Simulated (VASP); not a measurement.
# Sn3C: relaxation of cell and atoms with PBE

The system is Sn3C.

```
Sn C
1.0
     0.00000    3.60461    3.60461
     3.60461    0.00000    3.60461
     3.60461    3.60461    0.00000
Sn C
3 1
Direct
  0.25000 0.25000 0.25000
  0.75000 0.75000 0.75000
  0.50000 0.50000 0.50000
  0.00000 0.00000 0.00000
```

The cell was generated, and may not be a known phase.

```
Program                : VASP 6.6.1
Task                   : relaxation of cell and atoms
Functional             : PBE
Potentials or basis    : VASP PAW PBE potentials, release 64 (Sn_d, C)
Cutoff                 : 600 eV
k mesh                 : 4 × 4 × 4
Occupations            : gaussian, width 0.1 eV
Spin                   : no spin polarisation
Dipole correction      : no
Further INCAR settings : ALGO = Normal; EDIFF = 1e-06; IBRION = 2; EDIFFG = -0.04; NSW = 90; ISIF = 3
```

| Item | Value |
| --- | --- |
| Relaxed volume | 21.88 Å³/atom |
| Relaxed cell | a = 4.984 Å, b = 4.984 Å, c = 4.984 Å, α = 60.00°, β = 60.00°, γ = 60.00° |
| Space group after relaxing (to 0.1 Å) | Fm-3m (No. 225) |
| Energy gained by relaxing | 18.8 meV/atom |
| Ionic steps | 3 |
| Pressure after relaxing | 0.0 GPa |

The path:
```tsv
step	energy change (eV)	largest force (eV/Å)	pressure (GPa)	volume (Å³)
1	0.0000	0.0000	-3.70	93.67
2	-0.0730	0.0000	0.76	86.54
3	-0.0753	0.0000	0.00	87.54
```

Final structure:
```
Sn C
1.0
     0.00000    3.52412    3.52412
     3.52412    0.00000    3.52412
     3.52412    3.52412    0.00000
Sn C
3 1
Direct
  0.25000 0.25000 0.25000
  0.75000 0.75000 0.75000
  0.50000 0.50000 0.50000
  0.00000 0.00000 0.00000
```

Levels at points of the mesh, in eV from the Fermi level:
| k point | band 21 | band 22 | band 23 | band 24 | band 25 | band 26 |
| --- | --- | --- | --- | --- | --- | --- |
| (0.00, 0.00, 0.00) | -1.62 | -1.62 | -1.27 | -1.27 | -1.27 | -0.54 |
| (0.50, 0.00, 0.00) | -2.45 | -2.27 | -2.27 | 0.43 | 0.91 | 2.43 |
| (0.50, 0.50, 0.00) | -4.68 | 0.88 | 1.09 | 1.09 | 1.56 | 3.61 |

Run time: 2.8 min on 1 thread of AMD EPYC 7R13, with other jobs on the host, peak memory 0.24 GiB.

Caveat: the k points lie up to 0.39 Å⁻¹ apart in the final cell; the highest band isn't always empty, so the run may have too few bands; spin-orbit coupling is left out, which moves the levels of the heavy elements.

Follow-up:

The output of the VASP run above holds a warning:

```
Your highest band is occupied at some k-points! Unless you are
performing a calculation for an insulator or semiconductor, without
unoccupied bands, you have included TOO FEW BANDS!! Please increase
the parameter NBANDS in file INCAR to ensure that the highest band
is unoccupied at all k-points. It is always recommended to include
a few unoccupied bands to accelerate the convergence of
molecular-dynamics runs (even for insulators or semiconductors),
since the presence of unoccupied bands improves wavefunction
prediction and helps to suppress 'band-crossings'.
```

With 27 bands the highest one wasn't always empty. A run without an empty band can't tell whether further states should be occupied, and if they should, its results are off.

The run was repeated with this line in the INCAR, all else as before:

```
NBANDS = 38
```

The warning no longer appears.

|  | first run | second run |
| --- | --- | --- |
| energy per atom, σ → 0 (eV) | -3.8623 | -3.8664 |
| relaxed volume per atom (Å³) | 21.88 | 21.87 |
| relaxed length of the first cell vector (Å) | 4.984 | 4.983 |

With the change the energy per atom falls by 0.0041 eV. As far as this setting goes, the second run's values are the better ones. The other settings and the input cell are as before, and weren't tested.

Both runs used VASP 6.6.1, the later one in a build with local bug fixes that don't change this comparison. The second took 59 s on one core of an Intel Xeon 6975P-C, on a shared host.

Launch command:

```sh
cat potpaw_PBE.64/Sn_d/POTCAR potpaw_PBE.64/C/POTCAR > POTCAR
mpirun -np 1 vasp_std > vasp.out
```
